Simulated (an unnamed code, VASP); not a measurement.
## Two plane-wave programs on GeB4P

```xyz
6
Lattice="2.9490 0.0000 0.0000 0.0000 2.9490 0.0000 0.0000 0.0000 6.5493" Properties=species:S:1:pos:R:3 pbc="T T T"
Ge    0.0000    0.0000    0.0000
B     1.4745    0.0000    4.7504
B     0.0000    1.4745    1.7989
B     1.4745    0.0000    1.7989
B     0.0000    1.4745    4.7504
P     1.4745    1.4745    3.2747
```

Change from the starting cell: species swapped into the Mg4SiGe type (P4/mmm, No. 123).

Alike in both runs: task relaxation of cell and atoms; functional PBE; k mesh 6 × 6 × 4; occupations gaussian, width 0.1 eV; no spin polarisation.

|  | VASP | unnamed code |
| --- | --- | --- |
| version | VASP 6.6.1 | unnamed code |
| potentials or method | VASP PAW PBE potentials, release 64 (Ge_d, B, P) | scalar-relativistic, plane waves, PAW |
| plane-wave cutoff (eV) | 600 | 420 |
| valence electrons in the cell | 31 | 31 |

The unnamed code gave:

```
gap on the k mesh at the Fermi level, each at its own relaxed structure (eV)  : none
relaxed volume (Å³/atom)                                                      : 9.93
relaxed length of the cell vector where the two differ most in proportion (Å) : 7.792
```

Q: What did VASP give for the same quantities?

A: gap on the k mesh at the Fermi level, each at its own relaxed structure (eV): none; relaxed volume (Å³/atom): 9.61; relaxed length of the cell vector where the two differ most in proportion (Å): 6.753.

A gap of «none» marks a metal or a gap that the smearing closes.

Noted on VASP's run: too few bands were computed for a metal, which may touch its energy and stress.

How long it took:

- unnamed code: 37 s of wall time on 1 thread of an Arm Neoverse V1, started by `dft run input.yaml --threads 1 --pin off --max-ram 2560MiB --backend cpu --events-out ev --progress --plain --runs-dir out`.

Each time is that of a single run on a host shared with other jobs, which can slow it. The unnamed code's time covers its whole relaxation, of 13 steps. The unnamed code was a development build. These times show the scale of the cost.

Refining the calculation:

The output of the VASP run above holds a warning:

```
Your highest band is occupied at some k-points! Unless you are
performing a calculation for an insulator or semiconductor, without
unoccupied bands, you have included TOO FEW BANDS!! Please increase
the parameter NBANDS in file INCAR to ensure that the highest band
is unoccupied at all k-points. It is always recommended to include
a few unoccupied bands to accelerate the convergence of
molecular-dynamics runs (even for insulators or semiconductors),
since the presence of unoccupied bands improves wavefunction
prediction and helps to suppress 'band-crossings'.
```

With 19 bands the highest one wasn't always empty. A run without an empty band can't tell whether further states should be occupied, and if they should, its results are off.

The run was repeated with this line in the INCAR, all else as before:

```
NBANDS = 27
```

The warning no longer appears.

|  | first run | second run |
| --- | --- | --- |
| relaxed volume per atom (Å³) | 9.61 | 9.61 |
| relaxed length of the third cell vector (Å) | 6.753 | 6.753 |

Here the values hardly move, which could only be known by checking.

Both runs used VASP 6.6.1, the later one in a build with local bug fixes.
